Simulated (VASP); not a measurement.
# TiS3: input slips in a phonon run and what they do, part 2 of 3

Aim: see how common mistakes in a phonon run show up, on TiS3. The starting structure is a computed structure from the Materials Project.

VASP 6.6.1.

## 2. Reference modes (continued)

Level of this step: LDA; plane waves and PAW (Ti_sv, S) (VASP).

Parts of OUTCAR (step 2):

```text
ion  position               nearest neighbor table
   1  0.715  0.250  0.344-   5 2.43   5 2.43   3 2.44   3 2.44   8 2.45   8 2.45   6 2.58   6 2.58

  LATTYP: Found a simple monoclinic cell.
 ALAT       =     4.8536765614
 B/A-ratio  =     0.6883182581
 C/A-ratio  =     1.7649215026
 COS(beta)  =    -0.1263043909

 Subroutine GETGRP returns: Found  4 space group operations
 (whereof  2 operations were pure point group operations)

The static configuration has the point symmetry S_2 .
 The point group associated with its full space group is C_2h.

 Found     40 irreducible k-points:

   k-points           NKPTS =     40   k-points in BZ     NKDIM =     40   number of bands    NBANDS=     38

   dimension x,y,z NGX =    36 NGY =   24 NGZ =   60
   dimension x,y,z NGXF=    72 NGYF=   48 NGZF=  120

   ENCUT  =  450.0 eV  33.07 Ry    5.75 a.u.   8.40  5.78 14.82*2*pi/ulx,y,z

   NELECT =      60.0000    total number of electrons

 k-points in reciprocal lattice and weights: Automatic mesh
   0.00000000  0.00000000  0.00000000       0.010
   0.25000000  0.00000000 -0.00000000       0.021
   0.50000000  0.00000000 -0.00000000       0.010
   0.00000000  0.16666667  0.00000000       0.021
   0.25000000  0.16666667 -0.00000000       0.042
   0.50000000  0.16666667 -0.00000000       0.021
   0.00000000  0.33333333  0.00000000       0.021
   0.25000000  0.33333333 -0.00000000       0.042
   0.50000000  0.33333333 -0.00000000       0.021
[...]
0.25000000  0.50000000  0.50000000       0.021
   0.50000000  0.50000000  0.50000000       0.010

 average (electrostatic) potential at core
       1 -74.5339       2 -74.5269       3 -85.9898       4 -85.9916       5 -85.0387
       6 -85.0328       7 -85.9805       8 -85.9683

 E-fermi :   6.5389

 k-point     1 :       0.0000    0.0000    0.0000
  band No.  band energies     occupation
    ...
     26       5.5546      2.00000
     27       5.7844      2.00000
     28       5.9445      2.00000
     29       6.4326      2.00000
     30       6.5194      1.64074
     31       6.7442      0.00000
     32       7.0230      0.00000
     33       8.7430      0.00000
     34       8.9211      0.00000
     35       9.2029      0.00000
    ...

 k-point     2 :       0.2500    0.0000   -0.0000
  band No.  band energies     occupation
    ...
     26       5.2704      2.00000
     27       5.8623      2.00000
     28       5.9827      2.00000
     29       6.0103      2.00000
     30       6.4597      1.99981
     31       6.9065      0.00000
     32       7.0980      0.00000
     33       8.0616      0.00000
     34       8.4200      0.00000
     35       8.9650      0.00000
    ...

 k-point     3 :       0.5000    0.0000   -0.0000
  band No.  band energies     occupation
    ...
     26       4.6308      2.00000
     27       5.4848      2.00000
     28       5.8894      2.00000
     29       6.1100      2.00000
     30       6.1918      2.00000
     31       6.9475      0.00000
     32       7.1750      0.00000
     33       7.2902      0.00000
     34       7.4443      0.00000
     35       8.4458      0.00000
    ...

  Total        0.0745679      0.0738291      0.1695729      0.0000000      0.0000000     -0.0590121
  in kB        0.8670159      0.8584265      1.9716597      0.0000000      0.0000000     -0.6861460
  external PRESSURE =       1.2323674 kB  Pullay stress =       0.0000000 kB

  energy-cutoff  :      450.00
  volume of cell :      137.80
      direct lattice vectors                 reciprocal lattice vectors
     4.853653437  0.000000000 -0.014982405     0.206109379  0.000000000  0.025596398
     0.000000000  3.340874196  0.000000000     0.000000000  0.299322854  0.000000000
    -1.055732488  0.000000000  8.501054083     0.000363251  0.000000000  0.117677583

 POSITION                                       TOTAL-FORCE (eV/Angst)
 -----------------------------------------------------------------------------------
      3.10914      0.83522      2.91594         0.000346      0.000000     -0.004019
      0.68878      2.50566      5.57013         0.042392      0.000000     -0.066790
      2.07233      2.50566      1.47149        -0.000124      0.000000     -0.002247
      1.72559      0.83522      7.01458         0.003880      0.000000      0.023729
      3.11560      2.50566      4.68187        -0.001379      0.000000     -0.007627
      0.68232      0.83522      3.80420         0.000200      0.000000     -0.015386
     -0.30696      0.83522      7.04574        -0.045220      0.000000      0.073473
      4.10488      2.50566      1.42533        -0.000094      0.000000     -0.001133
 -----------------------------------------------------------------------------------
    total drift:                               -0.000048      0.000000     -0.000137

  FREE ENERGIE OF THE ION-ELECTRON SYSTEM (eV)
  ---------------------------------------------------
  free  energy   TOTEN  =       -53.8959631318 eV
[... 4 lines left out ...]
 ----------------------------------------------------

   1 f  =   16.299693 THz   102.413990 2PiTHz  543.699229 cm-1    67.410083 meV
             X         Y         Z           dx          dy          dz
      3.109140  0.835219  2.915937     0.006740    0.000000    0.147294
      0.688781  2.505656  5.570135    -0.006740    0.000000   -0.147294
      2.072332  2.505656  1.471494    -0.486933   -0.000000   -0.068173
      1.725589  0.835219  7.014578     0.486933   -0.000000    0.068173
      3.115602  2.505656  4.681868     0.000720   -0.000000    0.000227
      0.682319  0.835219  3.804204    -0.000720   -0.000000   -0.000227
     -0.306963  0.835219  7.060742    -0.480839   -0.000000    0.072808
      4.104884  2.505656  1.425329     0.480839   -0.000000   -0.072808

   2 f  =   16.192314 THz   101.739311 2PiTHz  540.117463 cm-1    66.966001 meV
             X         Y         Z           dx          dy          dz
      3.109140  0.835219  2.915937    -0.001151   -0.000000   -0.136992
      0.688781  2.505656  5.570135    -0.001151    0.000000   -0.136992
      2.072332  2.505656  1.471494     0.486649    0.000000    0.049591
      1.725589  0.835219  7.014578     0.486649   -0.000000    0.049591
      3.115602  2.505656  4.681868    -0.000772   -0.000000    0.046589
      0.682319  0.835219  3.804204    -0.000772   -0.000000    0.046589
     -0.306963  0.835219  7.060742    -0.484453   -0.000000    0.071269
      4.104884  2.505656  1.425329    -0.484453    0.000000    0.071269

   3 f  =   12.157905 THz    76.390369 2PiTHz  405.544053 cm-1    50.281032 meV
             X         Y         Z           dx          dy          dz
      3.109140  0.835219  2.915937     0.009915   -0.000000    0.495700
      0.688781  2.505656  5.570135     0.009915   -0.000000    0.495700
      2.072332  2.505656  1.471494     0.096143    0.000000   -0.069399
      1.725589  0.835219  7.014578     0.096143    0.000000   -0.069399
      3.115602  2.505656  4.681868    -0.002723   -0.000000   -0.474552
      0.682319  0.835219  3.804204    -0.002723   -0.000000   -0.474552
     -0.306963  0.835219  7.060742    -0.105425    0.000000   -0.061660
      4.104884  2.505656  1.425329    -0.105425    0.000000   -0.061660

   4 f  =   10.757854 THz    67.593588 2PiTHz  358.843374 cm-1    44.490888 meV
             X         Y         Z           dx          dy          dz
      3.109140  0.835219  2.915937     0.045159    0.000000    0.465587
      0.688781  2.505656  5.570135    -0.045159    0.000000   -0.465587
      2.072332  2.505656  1.471494     0.075864   -0.000000   -0.162279
      1.725589  0.835219  7.014578    -0.075864   -0.000000    0.162279
      3.115602  2.505656  4.681868     0.041246    0.000000   -0.470235
      0.682319  0.835219  3.804204    -0.041246    0.000000    0.470235
     -0.306963  0.835219  7.060742     0.107632    0.000000    0.121215
      4.104884  2.505656  1.425329    -0.107632   -0.000000   -0.121215

   5 f  =   10.708085 THz    67.280879 2PiTHz  357.183252 cm-1    44.285059 meV
             X         Y         Z           dx          dy          dz
      3.109140  0.835219  2.915937    -0.542135    0.000000    0.000015
      0.688781  2.505656  5.570135    -0.542135   -0.000000    0.000015
      2.072332  2.505656  1.471494     0.179302   -0.000000    0.164615
      1.725589  0.835219  7.014578     0.179302    0.000000    0.164615
      3.115602  2.505656  4.681868     0.308669    0.000000   -0.020954
      0.682319  0.835219  3.804204     0.308669    0.000000   -0.020954
     -0.306963  0.835219  7.060742     0.174609    0.000000   -0.143661
      4.104884  2.505656  1.425329     0.174609   -0.000000   -0.143661

   6 f  =    9.896589 THz    62.182101 2PiTHz  330.114668 cm-1    40.928984 meV
             X         Y         Z           dx          dy          dz
      3.109140  0.835219  2.915937    -0.524251    0.000000    0.032081
      0.688781  2.505656  5.570135     0.524251    0.000000   -0.032081
      2.072332  2.505656  1.471494     0.203809   -0.000000    0.199337
      1.725589  0.835219  7.014578    -0.203809   -0.000000   -0.199337
      3.115602  2.505656  4.681868    -0.242632   -0.000000   -0.072442
      0.682319  0.835219  3.804204     0.242632   -0.000000    0.072442
     -0.306963  0.835219  7.060742    -0.203283   -0.000000    0.193434
      4.104884  2.505656  1.425329     0.203283   -0.000000   -0.193434

   7 f  =    9.126881 THz    57.345886 2PiTHz  304.439988 cm-1    37.745731 meV
             X         Y         Z           dx          dy          dz
      3.109140  0.835219  2.915937    -0.025089   -0.000000    0.334893
      0.688781  2.505656  5.570135     0.025089   -0.000000   -0.334893
      2.072332  2.505656  1.471494     0.085253    0.000000   -0.238607
      1.725589  0.835219  7.014578    -0.085253    0.000000    0.238607
      3.115602  2.505656  4.681868    -0.054633   -0.000000    0.503141
      0.682319  0.835219  3.804204     0.054633   -0.000000   -0.503141
     -0.306963  0.835219  7.060742     0.086776   -0.000000    0.243619
      4.104884  2.505656  1.425329    -0.086776    0.000000   -0.243619

   8 f  =    8.881244 THz    55.802504 2PiTHz  296.246423 cm-1    36.729859 meV
             X         Y         Z           dx          dy          dz
      3.109140  0.835219  2.915937    -0.019461    0.000000    0.263194
      0.688781  2.505656  5.570135    -0.019461    0.000000    0.263194
      2.072332  2.505656  1.471494     0.062271   -0.000000   -0.368774
      1.725589  0.835219  7.014578     0.062271   -0.000000   -0.368774
      3.115602  2.505656  4.681868     0.024558   -0.000000    0.400909
      0.682319  0.835219  3.804204     0.024558   -0.000000    0.400909
     -0.306963  0.835219  7.060742    -0.063107   -0.000000   -0.353787
      4.104884  2.505656  1.425329    -0.063107   -0.000000   -0.353787

   9 f  =    8.552971 THz    53.739899 2PiTHz  285.296391 cm-1    35.372228 meV
             X         Y         Z           dx          dy          dz
      3.109140  0.835219  2.915937    -0.120635   -0.000000    0.012755
      0.688781  2.505656  5.570135     0.120635    0.000000   -0.012755
      2.072332  2.505656  1.471494     0.145157    0.000000    0.091126
      1.725589  0.835219  7.014578    -0.145157   -0.000000   -0.091126
      3.115602  2.505656  4.681868     0.649801   -0.000000    0.046038
      0.682319  0.835219  3.804204    -0.649801    0.000000   -0.046038
     -0.306963  0.835219  7.060742    -0.140190   -0.000000    0.109072
      4.104884  2.505656  1.425329     0.140190    0.000000   -0.109072

  10 f  =    8.314166 THz    52.239446 2PiTHz  277.330729 cm-1    34.384613 meV
             X         Y         Z           dx          dy          dz
      3.109140  0.835219  2.915937     0.000000    0.528687    0.000000
      0.688781  2.505656  5.570135    -0.000000   -0.528687    0.000000
      2.072332  2.505656  1.471494     0.000000   -0.287484   -0.000000
      1.725589  0.835219  7.014578    -0.000000    0.287484    0.000000
      3.115602  2.505656  4.681868     0.000000    0.253177    0.000000
      0.682319  0.835219  3.804204    -0.000000   -0.253177    0.000000
     -0.306963  0.835219  7.060742    -0.000000    0.271559   -0.000000
      4.104884  2.505656  1.425329     0.000000   -0.271559   -0.000000

  11 f  =    8.094378 THz    50.858475 2PiTHz  269.999375 cm-1    33.475641 meV
             X         Y         Z           dx          dy          dz
      3.109140  0.835219  2.915937     0.000000    0.564486    0.000000
      0.688781  2.505656  5.570135    -0.000000    0.564486   -0.000000
      2.072332  2.505656  1.471494     0.000000   -0.310350   -0.000000
      1.725589  0.835219  7.014578     0.000000   -0.310350   -0.000000
    [... 144 further lines ...]
      0.682319  0.835219  3.804204     0.000000    0.658340    0.000000
     -0.306963  0.835219  7.060742     0.000000    0.143152    0.000000
      4.104884  2.505656  1.425329    -0.000000   -0.143152   -0.000000

 ELASTIC MODULI CONTR FROM IONIC RELAXATION (kBar)
 Direction    XX          YY          ZZ          XY          YZ          ZX
 --------------------------------------------------------------------------------
 XX       -1541.6449   -206.0757   -386.3735      0.0000     -0.0000     -1.3857
 YY        -206.0757   -350.1393   -583.3316      0.0000     -0.0000    -13.5186
 ZZ        -386.3735   -583.3316  -1174.2551      0.0000     -0.0000     12.9263
 XY           0.0000      0.0000      0.0000   -139.3523      1.4188     -0.0000
 YZ          -0.0000     -0.0000     -0.0000      1.4188   -725.3232     -0.0000
 ZX          -1.3857    -13.5186     12.9263     -0.0000     -0.0000   -526.5846
 --------------------------------------------------------------------------------

 total charge
# of ion       s       p       d       tot
------------------------------------------
    1        2.176   6.181   1.953  10.310
    2        2.176   6.181   1.953  10.310
    3        1.373   2.314   0.000   3.687
    4        1.373   2.314   0.000   3.687
    5        1.337   2.396   0.000   3.732
    6        1.337   2.396   0.000   3.732
    7        1.374   2.309   0.000   3.683
    8        1.374   2.309   0.000   3.683
--------------------------------------------------
tot         12.517  26.400   3.906  42.823

[... 3 further parts left out ...]
```

The last energy, forces, stress and levels in OUTCAR belong to the last displaced cell, not to the cell of POSCAR.

Reference: the zone-centre modes are at the top Ag (8) 543.7, Bu (6) 540.1, Bu (5) 405.5, Ag (7) 358.8 cm⁻¹, at the bottom Au (1) 88.8, Bu (1) 87.4, Ag (1) 78.5, Bg (1) -108.7 cm⁻¹, with 13 more of the listed ones between. Imaginary, given as negative numbers: Bg (1).

## 3. Modes with a k mesh far too coarse

A slip made on purpose: a k mesh far too coarse. Against step 2 the input has a 1×1×1 mesh (also changed: NELM and KPAR).

File INCAR:

```
SYSTEM = TiS3
PREC = Accurate
ENCUT = 450
EDIFF = 1E-08
NELM = 60
ISMEAR = 0
SIGMA = 0.03
LREAL = .FALSE.
ALGO = Normal
GGA = CA
NBANDS = 38
LASPH = .TRUE.
LORBIT = 11
LWAVE = .FALSE.
LCHARG = .FALSE.
IBRION = 6
NFREE = 2
POTIM = 0.015
NSW = 1
ISIF = 2
```

File POSCAR:

```
TiS3
1.0
    4.8536534374      0.0000000000     -0.0149824048
    0.0000000000      3.3408741962      0.0000000000
   -1.0557324884      0.0000000000      8.5010540830
Ti S
2 6
Direct
    0.7154603349      0.2500000000      0.3442698057
    0.2845396651      0.7500000000      0.6557301943
    0.4647920525      0.7500000000      0.1739146178
    0.5352079475      0.2500000000      0.8260853822
    0.7619937542      0.7500000000      0.5520826047
    0.2380062458      0.2500000000      0.4479173953
    0.1174615433      0.2500000000      0.8307795876
    0.8825384567      0.7500000000      0.1692204124
```

File KPOINTS:

```
Automatic mesh
0
Gamma
1 1 1
0 0 0
```

Potentials, in the order of the species: Ti_sv and S (LDA family, release 64).

Launch:

```
$ mpirun -np 8 vasp_std
```

Log:

```text
[banner, memory and clock lines left out]
running    8 mpi-ranks, on    1 nodes
[...]
[... a notice as in an earlier step ...]

 LDA part: xc-table for (Slater(with rela. corr.)+CA(PZ))
 , standard interpolation
|                                                                             |
|           W    W    AA    RRRRR   N    N  II  N    N   GGGG   !!!           |
|           W    W   A  A   R    R  NN   N  II  NN   N  G    G  !!!           |
|           W    W  A    A  R    R  N N  N  II  N N  N  G       !!!           |
|           W WW W  AAAAAA  RRRRR   N  N N  II  N  N N  G  GGG   !            |
|           WW  WW  A    A  R   R   N   NN  II  N   NN  G    G                |
|           W    W  A    A  R    R  N    N  II  N    N   GGGG   !!!           |
|                                                                             |
|     The number of bands has been changed from the values supplied in [...]  |
|     The orbitals not found in the WAVECAR file will be initialized with     |
[...]
DAV:  16    -0.426549231904E+02   -0.68039E-08   -0.11004E-06   104   0.531E-03    0.672E-03
DAV:  17    -0.426549228776E+02    0.31277E-06   -0.62244E-07   104   0.587E-03    0.180E-03
DAV:  18    -0.426549228738E+02    0.37990E-08   -0.72735E-08   104   0.134E-03
   1 F= -.42654923E+02 E0= -.42654484E+02  d E =-.878511E-03
[... from here on, the cycles between the ionic steps are left out ...]
   2 F= -.42655385E+02 E0= -.42654967E+02  d E =-.837238E-03
   3 F= -.42653513E+02 E0= -.42653024E+02  d E =-.979061E-03
   5 F= -.42657910E+02 E0= -.42657700E+02  d E =-.420867E-03
   7 F= -.42701391E+02 E0= -.42700388E+02  d E =-.200641E-02
   9 F= -.42665760E+02 E0= -.42665355E+02  d E =-.809114E-03
  11 F= -.42655782E+02 E0= -.42655376E+02  d E =-.810971E-03
  13 F= -.42636471E+02 E0= -.42635990E+02  d E =-.961871E-03
  15 F= -.42654413E+02 E0= -.42653964E+02  d E =-.898158E-03
  17 F= -.42660617E+02 E0= -.42660452E+02  d E =-.329737E-03
  19 F= -.42665388E+02 E0= -.42665288E+02  d E =-.199799E-03
  21 F= -.42666636E+02 E0= -.42666234E+02  d E =-.804160E-03
  23 F= -.42655752E+02 E0= -.42655343E+02  d E =-.817874E-03
  24 F= -.42640553E+02 E0= -.42640093E+02  d E =-.919686E-03
  25 F= -.42669487E+02 E0= -.42669069E+02  d E =-.835497E-03
 Finite differences progress:
  Degree of freedom:  12/ 12
  Displacement:        2/  2
  Total:              24/ 24
```

The job ended after 22 s (8 MPI ranks of AMD EPYC 9R45, shared host; peak memory 0.81 GiB).

OUTCAR, selected parts (step 3):

```text
  Total       -3.5780410     44.5000241      0.7325311      0.0000000      0.0000000     -0.1782747
  in kB      -41.6026269    517.4110286      8.5172908      0.0000000      0.0000000     -2.0728367
  external PRESSURE =     161.4418975 kB  Pullay stress =       0.0000000 kB

 POSITION                                       TOTAL-FORCE (eV/Angst)
 -----------------------------------------------------------------------------------
      3.10914      0.83522      2.91594         0.065437      0.000000     -3.082169
      0.68878      2.50566      5.57013        -0.058406      0.000000      3.093341
      2.07233      2.50566      1.47149        -0.850545      0.000000      1.234172
      1.72559      0.83522      7.01458         0.869944      0.000000     -1.181002
      3.11560      2.50566      4.68187         0.055604      0.000000     -0.784433
      0.68232      0.83522      3.80420        -0.071248      0.000000      0.741090
     -0.30696      0.83522      7.04574        -0.918584      0.000000     -0.977579
      4.10488      2.50566      1.42533         0.907797      0.000000      0.956579
 -----------------------------------------------------------------------------------
    total drift:                               -0.000050      0.000001     -0.000144

  FREE ENERGIE OF THE ION-ELECTRON SYSTEM (eV)
  ---------------------------------------------------
  free  energy   TOTEN  =       -42.6694871151 eV

  energy  without entropy=      -42.6686516184  energy(sigma->0) =      -42.66906937

[... 1 part as in an earlier step ...]

[... 2 further parts left out ...]
[key lines of the parts left out:]
E-fermi :   7.0279
```

The last energy, forces and stress in OUTCAR belong to the last displaced cell, not to that of POSCAR.

With a k mesh far too coarse the modes are at the top Ag (8) 507.5, Bu (6) 501.8 cm⁻¹, at the bottom Au (1) -487.3, Bg (1) -1023.0 cm⁻¹, with 17 more of the listed ones between; the largest shift is -914.3 cm⁻¹, in Bg (1), from the reference. Imaginary, given as negative numbers: Bu (3), Bu (2), Au (2), Ag (3), Ag (2), Bg (2), Au (1), Bu (1), Ag (1) and Bg (1).

## Correction: too coarse a k mesh for the modes

The reference modes, of the phonon run of TiS3 at LDA with a 4×6×4 mesh, ENCUT = 450, PREC = Accurate, EDIFF = 1e-08 and a volume of 17.22 Å³ an atom, come from a 4×6×4 mesh. Force constants can need a much denser mesh than the energy does, above all for a soft mode, which is a small difference of large terms, or where a displacement moves states near the Fermi level. VASP doesn't warn of that.

Below, "first run" is the phonon run of TiS3 at LDA with a 4×6×4 mesh, ENCUT = 450, PREC = Accurate, EDIFF = 1e-08 and a volume of 17.22 Å³ an atom. The reruns have denser meshes. Changes from the first run's INCAR to the rerun's:

```diff
-KPAR = 8
```

The rerun's KPOINTS:

```
Automatic mesh
0
Gamma
20 26 12
0 0 0
```

KPAR sets how the ranks divide the work, and VASP may round the number of bands up to suit it. The runs side by side (optical modes are numbered from each first run's own lowest and followed by their patterns; imaginary ones are negative):

| run | k mesh | optical mode 1 (cm⁻¹) | optical mode 5 (cm⁻¹) | optical mode 11 (cm⁻¹) | wall time |
| --- | --- | --- | --- | --- | --- |
| first run | 4×6×4 | -108.7 | 96.0 | 270.0 | 5.4 min on 8 ranks |
| the same again | 4×6×4 | -108.7 | 96.0 | 270.0 | 5.2 min on 8 ranks |
| test | 6×8×4 | 80.8 | 101.9 | 276.7 | 8.5 min on 8 ranks |
| test | 8×10×4 | 112.9 | 101.0 | 279.5 | 22 min on 8 ranks |
| test | 10×12×6 | 144.9 | 103.2 | 280.6 | 39 min on 16 ranks |
| test | 12×16×6 | 155.5 | 104.4 | 281.4 | 1.7 h on 16 ranks |
| test | 14×18×8 | 158.0 | 104.5 | 281.5 | 68 min on 32 ranks |
| test | 16×22×10 | 160.3 | 104.7 | 281.6 | 5.6 h on 32 ranks |
| rerun | 20×26×12 | 161.2 | 104.7 | 281.6 | 5.1 h on 8 ranks |

The series hasn't fully settled: over its last three rows optical mode 1 still varies by 3.3 cm⁻¹, so the rerun is uncertain by about that much. The first run was on 8 MPI ranks of AMD EPYC 9R45 (Zen 5), shared host. The later ones used another build of VASP 6.6.1, on AMD EPYC (Zen 3, Zen 4 and Zen 5) in virtual machines on shared hosts, so their times compare only roughly.

Optical mode 1 goes from -108.7 to 161.2 cm⁻¹, optical mode 5 goes from 96.0 to 104.7 cm⁻¹ (+9.0 %) and optical mode 11 goes from 270.0 to 281.6 cm⁻¹ (+4.3 %). The rerun is the best estimate, in place of the reference's values. Runs above that weren't repeated still carry their own mesh's error, and shouldn't be taken as converged. No mode is imaginary any more, so the instability came from the mesh.

[end of part 2 of 3]

[Lines on the potential files, build, host, timing and source positions are cut from VASP's logs without a mark.]

[Logs are printed without paths, hosts, clocks, repeated set-up lines and the standing remarks that a program may print on its own settings, such as how far it seeks lower states.]

[Hosts, paths, dates, database ids (printed as entryN), source tags and the programs' standing remarks are cut or masked in the printed files.]
